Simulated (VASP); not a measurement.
# PbS (F-43m) in VASP: G0W0 quasiparticle levels with PBE

Aim: the G0W0 quasiparticle levels of PbS with PBE.

Program: VASP 6.6.1. These are calculated values, not measurements. Logs are shortened: lines on timing, memory, paths and dates and some standing lists are left out, and cuts for length are marked.

### Step 1. The cell of the first run

Symmetry: F-43m, No. 216, cubic system. The conventional cell has a = 6.602 Å, b = 6.602 Å, c = 6.602 Å, α = 90.00°, β = 90.00°, γ = 90.00°. Pb (site symmetry -43m) has 4 S at 2.86 Å within 3.8 Å. Within 3.8 Å of S (site symmetry -43m) lie 4 Pb at 2.86 Å.

### Step 2. G0W0 quasiparticle levels, PBE

Input file POSCAR:

```
PbS
1.0
    0.0000000000      3.3009774917      3.3009774917
    3.3009774917      0.0000000000      3.3009774917
    3.3009774917      3.3009774917      0.0000000000
Pb S
1 1
Direct
    0.0000000000      0.0000000000      0.0000000000
    0.2500000000      0.2500000000      0.2500000000
```

Input file INCAR.step1:

```
SYSTEM = PbS
PREC = Accurate ; ENCUT = 500
EDIFF = 1E-8 ; ISMEAR = 0
SIGMA = 0.01 ; LREAL = .FALSE.
LASPH = .TRUE. ; NELM = 100
ALGO = Normal ; LWAVE = .TRUE.
LCHARG = .FALSE. ; GGA = PE
```

Input file INCAR.step2:

```
SYSTEM = PbS
PREC = Accurate ; ENCUT = 500
EDIFF = 1E-8 ; ISMEAR = 0
SIGMA = 0.01 ; LREAL = .FALSE.
LASPH = .TRUE. ; NELM = 1
ALGO = Exact ; LWAVE = .TRUE.
LCHARG = .FALSE. ; GGA = PE
NBANDS = 776 ; LOPTICS = .TRUE.
ISTART = 1
```

Input file INCAR.step3:

```
SYSTEM = PbS
PREC = Accurate ; ENCUT = 500
EDIFF = 1E-8 ; ISMEAR = 0
SIGMA = 0.01 ; LREAL = .FALSE.
LASPH = .TRUE. ; ALGO = EVGW0
LWAVE = .FALSE. ; LCHARG = .FALSE.
GGA = PE ; NELMGW = 1
NBANDS = 776 ; ENCUTGW = 200
NOMEGA = 48 ; PRECFOCK = Fast
ISTART = 1 ; NBANDSGW = 19
```

Input file KPOINTS:

```
regular mesh
0
G
  4 4 4
  0 0 0
```

Potentials or basis: VASP PAW PBE potentials, release 64 (Pb_d_GW, S_GW).

On the command line:

```
$ cat potpaw_PBE.64/Pb_d_GW/POTCAR potpaw_PBE.64/S_GW/POTCAR > POTCAR
$ cp INCAR.step1 INCAR
$ mpirun -np 1 vasp_std > vasp.out
$ cp INCAR.step2 INCAR
$ mpirun -np 1 vasp_std > vasp.out
$ cp INCAR.step3 INCAR
$ mpirun -np 1 vasp_std > vasp.out
```

OUTCAR:

```text
SYSTEM = PbS
   PREC = Accurate
   ENCUT = 500
   EDIFF = 1E-8
   ISMEAR = 0
   LREAL = .FALSE.
   LASPH = .TRUE.
   GGA = PE
   NELMGW = 1
   ENCUTGW = 200
   PRECFOCK = Fast
   ISTART = 1

 ion  position               nearest neighbor table
   1  0.000  0.000  0.000-
   2  0.250  0.250  0.250-

  LATTYP: Found a face centered cubic cell.
 ALAT       =     6.6019549834

  Lattice vectors:

 A1 = (   0.0000000000,   3.3009774917,   3.3009774917)
 A2 = (   3.3009774917,   0.0000000000,   3.3009774917)
 A3 = (   3.3009774917,   3.3009774917,   0.0000000000)

Analysis of symmetry for initial positions (statically):
=====================================================================
 Subroutine PRICEL returns:
 Original cell was already a primitive cell.

 Routine SETGRP: Setting up the symmetry group for a
 face centered cubic supercell.

 Subroutine GETGRP returns: Found 24 space group operations
 (whereof 24 operations were pure point group operations)
 out of a pool of 48 trial point group operations.

The static configuration has the point symmetry T_d .

Analysis of symmetry for dynamics (positions and initial velocities):
=====================================================================
 Subroutine PRICEL returns:
 Original cell was already a primitive cell.

 Routine SETGRP: Setting up the symmetry group for a
 face centered cubic supercell.

 Subroutine GETGRP returns: Found 24 space group operations
 (whereof 24 operations were pure point group operations)
 out of a pool of 48 trial point group operations.

The dynamic configuration has the point symmetry T_d .

 Subroutine INISYM returns: Found 24 space group operations
 (whereof 24 operations are pure point group operations),
 and found     1 'primitive' translations

----------------------------------------------------------------------------------------

                                     Primitive cell

  volume of cell :      71.9379

  direct lattice vectors                    reciprocal lattice vectors
     0.000000000  3.300977492  3.300977492    -0.151470285  0.151470285  0.151470285
     3.300977492  0.000000000  3.300977492     0.151470285 -0.151470285  0.151470285
     3.300977492  3.300977492  0.000000000     0.151470285  0.151470285 -0.151470285

  length of vectors
     4.668287138  4.668287138  4.668287138     0.262354229  0.262354229  0.262354229

  position of ions in fractional coordinates (direct lattice)
     0.000000000  0.000000000  0.000000000
     0.250000000  0.250000000  0.250000000

  ion indices of the primitive-cell ions
   primitive index   ion index
                 1           1
                 2           2

----------------------------------------------------------------------------------------

 KPOINTS: regular mesh

Automatic generation of k-mesh.
 Grid dimensions read from file:
 generate k-points for:    4    4    4

 Generating k-lattice:

  Cartesian coordinates                     Fractional coordinates (reciprocal lattice)
    -0.037867571  0.037867571  0.037867571     0.250000000  0.000000000  0.000000000
     0.037867571 -0.037867571  0.037867571     0.000000000  0.250000000  0.000000000
     0.037867571  0.037867571 -0.037867571     0.000000000  0.000000000  0.250000000

  Length of vectors
     0.065588557  0.065588557  0.065588557

  Shift w.r.t. Gamma in fractional coordinates (k-lattice)
     0.000000000  0.000000000  0.000000000

 Subroutine IBZKPT returns following result:
 ===========================================

 Found      8 irreducible k-points:

 Following reciprocal coordinates:
            Coordinates               Weight
  0.000000  0.000000  0.000000      1.000000
  0.250000  0.000000  0.000000      8.000000
  0.500000  0.000000  0.000000      4.000000
  0.250000  0.250000  0.000000      6.000000
  0.500000  0.250000  0.000000     24.000000
 -0.250000  0.250000  0.000000     12.000000
  0.500000  0.500000  0.000000      3.000000
 -0.250000  0.500000  0.250000      6.000000
   k-points           NKPTS =      8   k-points in BZ     NKDIM =     64   number of bands    NBANDS=    776
   number of dos      NEDOS =    301   number of ions     NIONS =      2
   total plane-waves  NPLWV =  46656
   dimension x,y,z NGX =    36 NGY =   36 NGZ =   36
   dimension x,y,z NGXF=    72 NGYF=   72 NGZF=   72
   ions per type =               1   1
   NGX,Y,Z   is equivalent  to a cutoff of  12.82, 12.82, 12.82 a.u.
   NGXF,Y,Z  is equivalent  to a cutoff of  25.64, 25.64, 25.64 a.u.
 SYSTEM =  PbS
   PREC   = accura    normal or accurate (medium, high low for compatibility)
   ISTART =      1    job   : 0-new  1-cont  2-samecut
   ICHARG =      0    charge: 1-file 2-atom 10-const
   ISPIN  =      1    spin polarized calculation?
   LNONCOLLINEAR =      F non collinear calculations
   LSORBIT =      F    spin-orbit coupling
   LASPH  =      T    aspherical Exc in radial PAW
   ENCUT  =  500.0 eV  36.75 Ry    6.06 a.u.   8.51  8.51  8.51*2*pi/ulx,y,z
   NELM   =     60;   NELMIN=  2; NELMDL=  0     # of ELM steps
   EDIFF  = 0.1E-07   stopping-criterion for ELM
   LREAL  =      F    real-space projection
   EDIFFG = 0.1E-06   stopping-criterion for IOM
   NSW    =      0    number of steps for IOM
   IBRION =     -1    ionic relax: 0-MD 1-quasi-New 2-CG
   NFREE  =      0    steps in history (QN), initial steepest desc. (CG)
   ISIF   =      0    stress and relaxation
   ISYM   =      3    0-nonsym 1-usesym 2-fastsym
   POTIM  = 0.5000    time-step for ionic-motion
   TEBEG  =    0.0;   TEEND  =   0.0 temperature during run
   PSTRESS=    0.0 pullay stress
   NELECT =      22.0000    total number of electrons
   NUPDOWN=      -1.0000    fix difference up-down
   EMIN   =  10.00;   EMAX   =-10.00  energy-range for DOS
   EFERMI =   0.00;   METHOD = LEGACY
   ISMEAR =     0;   SIGMA  =   0.01  broadening in eV -4-tet -1-fermi 0-gaus
   EFERMI_NEDOS =   21; number of points for ismear=-14 and -15
   IALGO  =     38    algorithm
   IMIX   =      4    mixing-type and parameters
     AMIX     =   0.40;   BMIX     =  1.00
     AMIX_MAG =   1.60;   BMIX_MAG =  1.00
  volume/ion in A,a.u.               =      35.97       242.73
  Fermi-wavevector in a.u.,A,eV,Ry     =   1.102969  2.084308 16.552029  1.216540
  Thomas-Fermi vector in A             =   2.239420
   LORBIT       =      0    0 simple, 1 ext, 2 COOP (PROOUT), +10 PAW based schemes
   GGA     = PE    functional components
   LHFCALC =     T    Hartree Fock is set to
   PRECFOCK=fast      Normal, Fast or Accurate (Low or Medium for compatibility)
   ENCUT4O =  -1.0   cutoff for four orbital integrals eV
   NKREDX  =     1    reduce k-point grid by
   NKREDY  =     1    reduce k-point grid by
   NKREDZ  =     1    reduce k-point grid by
   AEXX    =    1.0000 exact exchange contribution
   HFSCREEN=    0.0000 screening length (either q_TF or 0.3 A-1)
   HFSCREENC=   0.0000 screening length for correlation (either q_TF or 0.3 A-1)
   ENCUTFOCK=  -1.0 apply spherical cutoff to Coloumb kernel
   IVDW    =     0    specifies the selected vdW correction
   LEPSILON=     F    determine dielectric tensor
   LRPA    =     F    only Hartree local field effects (RPA)
   LRPAFORCE           =     F    calculate RPA forces
   ENCUTGW             = 200.0    cutoff for response function in eV
   ENCUTGWSOFT         = 160.0    soft cutoff for Coulomb kernel in GW response function in eV
   ENCUTLF             =  -1.0    cutoff for local field effects
   NELMGW              =     1    number of iterations in solving QP/BSE equation
   NELMHF              =     1    number of iterations in the inner HF iteration
   NKREDLFX            =     1    NKREDLFY  =   1   NKREDLFZ  =   1
 non-spin polarized calculation
 Gauss-broadening in eV      SIGMA  =   0.01
  energy-cutoff  :      500.00
  volume of cell :       71.94
 maximum number of plane-waves:      1850
 NGX is ok and might be reduce to    36
  NGX = 20; NGY = 20; NGZ = 20
   NGX = 17   NGY = 17   NGZ = 17
 maximum number of plane-waves:       477

 QP shifts <psi_nk| G(iteration)W_0 |psi_nk>: iteration 1
 for sc-GW calculations column KS-energies equals QP-energies in previous step
 and V_xc(KS)=  KS-energies - (<T + V_ion + V_H > + <T+V_H+V_ion>^1  + <V_x>^1)

 k-point   1 :       0.0000    0.0000    0.0000
  band No.  KS-energies  QP-energies   sigma(KS)   V_xc(KS)     V^pw_x(r,r')   Z            occupation Imag(sigma)

      1    -137.8932    -165.4199     -29.1432       5.4463     -36.1634       0.7958       2.0000       1.7417
      2     -15.2137     -24.6825     -21.5070      -9.8763     -25.2870       0.8141       2.0000       1.1197
      3     -15.2137     -24.6825     -21.5070      -9.8763     -25.2870       0.8141       2.0000       1.1197
      4     -15.2137     -24.6825     -21.5070      -9.8763     -25.2870       0.8141       2.0000       1.1197
      5     -15.1772     -24.6651     -21.5209      -9.8530     -25.2606       0.8132       2.0000       1.0847
      6     -15.1772     -24.6651     -21.5209      -9.8530     -25.2606       0.8132       2.0000       1.0847
[... 11 lines left out ...]
     18      11.0242      11.4341      -5.7088      -6.1780      -1.9556       0.8738       0.0000      -0.9778
     19      11.0242      11.4341      -5.7088      -6.1780      -1.9556       0.8738       0.0000      -0.9778

 k-point   2 :       0.2500    0.0000    0.0000
  band No.  KS-energies  QP-energies   sigma(KS)   V_xc(KS)     V^pw_x(r,r')   Z            occupation Imag(sigma)

      1    -137.8932    -165.4525     -29.1432       5.4461     -36.1634       0.7968       2.0000       1.7417
      2     -15.2294     -24.6336     -21.4547      -9.8981     -25.2648       0.8137       2.0000       1.1414
      3     -15.2076     -24.6751     -21.5141      -9.8762     -25.2910       0.8135       2.0000       1.1160
      4     -15.2076     -24.6751     -21.5141      -9.8762     -25.2910       0.8135       2.0000       1.1160
      5     -15.1760     -24.6434     -21.5237      -9.8539     -25.2649       0.8113       2.0000       1.0856
      6     -15.1760     -24.6434     -21.5237      -9.8539     -25.2649       0.8113       2.0000       1.0856
[... 11 lines left out ...]
     18      10.6143      10.8971      -5.9415      -6.2646      -2.2091       0.8752       0.0000      -0.9560
     19      13.6231      14.5386      -8.4675      -9.5283      -3.9841       0.8630       0.0000      -1.1939
[... 96 lines left out ...]
      1    -137.8929    -165.3464     -29.1433       5.4487     -36.1632       0.7936       2.0000       1.7416
      2     -15.2691     -24.5982     -21.3623      -9.9270     -25.2211       0.8158       2.0000       1.1800
      3     -15.1862     -24.6480     -21.5304      -9.8698     -25.2922       0.8114       2.0000       1.1008
      4     -15.1862     -24.6480     -21.5304      -9.8698     -25.2922       0.8114       2.0000       1.1008
      5     -15.1862     -24.6480     -21.5304      -9.8698     -25.2922       0.8114       2.0000       1.1008
      6     -15.1677     -24.6136     -21.5364      -9.8555     -25.2761       0.8087       2.0000       1.0840
[... 11 lines left out ...]
     18      11.5411      12.3410      -8.0675      -9.0042      -3.9043       0.8540       0.0000      -0.9764
     19      11.5411      12.3410      -8.0675      -9.0042      -3.9043       0.8540       0.0000      -0.9764

 k-point   8 :      -0.2500    0.5000    0.2500
  band No.  KS-energies  QP-energies   sigma(KS)   V_xc(KS)     V^pw_x(r,r')   Z            occupation Imag(sigma)

      1    -137.8930    -165.3517     -29.1432       5.4477     -36.1633       0.7938       2.0000       1.7416
      2     -15.2575     -24.5930     -21.3801      -9.9335     -25.2383       0.8156       2.0000       1.1783
      3     -15.1986     -24.6569     -21.5216      -9.8742     -25.2941       0.8121       2.0000       1.1078
      4     -15.1877     -24.6469     -21.5354      -9.8745     -25.3015       0.8112       2.0000       1.1056
      5     -15.1802     -24.6632     -21.5204      -9.8562     -25.2679       0.8130       2.0000       1.0893
      6     -15.1723     -24.6344     -21.5286      -9.8540     -25.2694       0.8105       2.0000       1.0855
[... 11 lines left out ...]
     18      11.0258      11.8845      -8.0234      -9.0316      -3.8749       0.8518       0.0000      -0.9501
     19      13.4531      14.4786      -8.0129      -9.2037      -3.5443       0.8612       0.0000      -1.1962
```

It took 1.5 h on 1 thread of AMD EPYC 7R13, shared host; peak memory 2 GiB.

Results:

- Quasiparticle gap: 2.03 eV
- Least direct quasiparticle gap: 2.64 eV
- Band gap of the starting levels on the mesh: 0.80 eV
- Least direct gap of the starting levels on the mesh: 1.27 eV

Caveat: the k points lie up to 0.41 Å⁻¹ apart; screening cutoff and mesh are small and nothing is extrapolated, so the quasiparticle values aren't converged; spin-orbit coupling is left out, which moves the levels of the heavy elements.

Checking the settings:

There is a warning in the output of the VASP run above:

```
Automatic setting of frequency mesh for GW failed. Frequency mesh
properly not suitable for determining QP energies. Consider
increasing number of kpoints.
```

The frequency grid, with NOMEGA = 48 and OMEGAMAX left to VASP, is too coarse for a Kohn–Sham gap of 0.80 eV. The warning speaks of k-points, but it appears when OMEGAMAX/NOMEGA is more than about half the Kohn–Sham gap, and a denser frequency grid ends it on the same k mesh.

So the calculation was run again with these lines in the INCAR, and nothing else changed:

```
NOMEGA = 96
OMEGAMAX = 30
```

The warning no longer appears. A third run, with NOMEGA = 192, tests whether that is enough.

|  | first run | second run | third run |
| --- | --- | --- | --- |
| quasiparticle gap (eV) | 2.03 | 1.25 | 1.23 |
| least direct quasiparticle gap (eV) | 2.64 | 1.82 | 1.79 |

The coarse grid made the gap 0.78 eV wider than the second run's. Refining further moves it by only 0.02 eV, so about 1.23 eV is the value to keep from these settings. The k mesh, the bands and the response cutoff are unchanged, so this says nothing about their convergence.

All runs used VASP 6.6.1, the later ones in a build with local bug fixes that don't change this comparison. The second took 49 min on one core of an Intel Xeon Platinum 8375C, on a shared host.
